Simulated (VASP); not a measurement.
Crystal: SnTe5.

```xyz
6
Lattice="3.7768 0.0000 0.0000 0.0000 3.7768 0.0000 0.0000 0.0000 12.0913" Properties=species:S:1:pos:R:3 pbc="T T T"
Sn    1.8884    1.8884    0.0000
Te    1.8884    1.8884    4.1445
Te    1.8884    1.8884    7.9468
Te    0.0000    0.0000    1.9244
Te    0.0000    0.0000   10.1669
Te    0.0000    0.0000    6.0457
```

| Property | Result |
| --- | --- |
| Program | VASP 6.6.1 |
| Task | relaxation of cell and atoms |
| Functional | PBE |
| Potentials or basis | VASP PAW PBE potentials, release 64 (Sn_d, Te) |
| Cutoff | 600 eV |
| k mesh | 4 × 4 × 2 |
| Occupations | gaussian, width 0.1 eV |
| Spin | no spin polarisation |

At the start: pressure 0.7 GPa; volume 28.75 Å³/atom.

Question: Where does the relaxation end?

Answer: Over 7 steps the energy falls by 6.0 meV/atom and the volume is 29.09 Å³/atom (+1.2 %); space group P4/mmm (No. 123, to 0.05 Å).

The path:
```
step  energy change (eV)  largest force (eV/Å)  pressure (GPa)  volume (Å³)
   1              0.0000                0.0627            0.70       172.48
   2             -0.0317                0.0639           -0.30       175.61
   3             -0.0318                0.0640           -0.38       175.86
   4             -0.0350                0.0715            0.04       174.37
   5             -0.0351                0.0721            0.09       174.20
   6             -0.0357                0.0514            0.01       174.34
   7             -0.0360                0.0222           -0.07       174.53
```

Final structure:
```
Sn Te
1.0
     3.83836    0.00000    0.00000
     0.00000    3.83836    0.00000
     0.00000    0.00000   11.84592
Sn Te
1 5
Cartesian
  1.9192 1.9192 0.0000
  1.9192 1.9192 4.0433
  1.9192 1.9192 7.8026
  0.0000 0.0000 1.8886
  0.0000 0.0000 9.9573
  0.0000 0.0000 5.9230
```

Caveat: the k points lie up to 0.41 Å⁻¹ apart in the final cell.

The PBE cell relaxation behind this (6 atoms in its input) took 10 min of wall time on one MPI rank of Intel Xeon 6975P-C. Command: `mpirun -np 1 vasp_std > vasp.out`. The host was shared with other jobs, which can slow a run.

Checking the settings:

There is a warning in the output of the VASP run above:

```
Your highest band is occupied at some k-points! Unless you are
performing a calculation for an insulator or semiconductor, without
unoccupied bands, you have included TOO FEW BANDS!! Please increase
the parameter NBANDS in file INCAR to ensure that the highest band
is unoccupied at all k-points. It is always recommended to include
a few unoccupied bands to accelerate the convergence of
molecular-dynamics runs (even for insulators or semiconductors),
since the presence of unoccupied bands improves wavefunction
prediction and helps to suppress 'band-crossings'.
```

With 26 bands the highest one wasn't always empty. A run without an empty band can't tell whether further states should be occupied, and if they should, its results are off.

So the calculation was run again with this line in the INCAR, and nothing else changed:

```
NBANDS = 37
```

The warning no longer appears.

|  | first run | second run |
| --- | --- | --- |
| relaxed volume per atom (Å³) | 29.09 | 29.09 |
| relaxed length of the first cell vector (Å) | 3.838 | 3.838 |
| relaxed length of the third cell vector (Å) | 11.846 | 11.845 |

Here the values hardly move, which could only be known by checking.

Both runs used VASP 6.6.1, the later one in a build with local bug fixes. The second took 5.1 min on one core of an Intel Xeon 6975P-C, on a shared host.
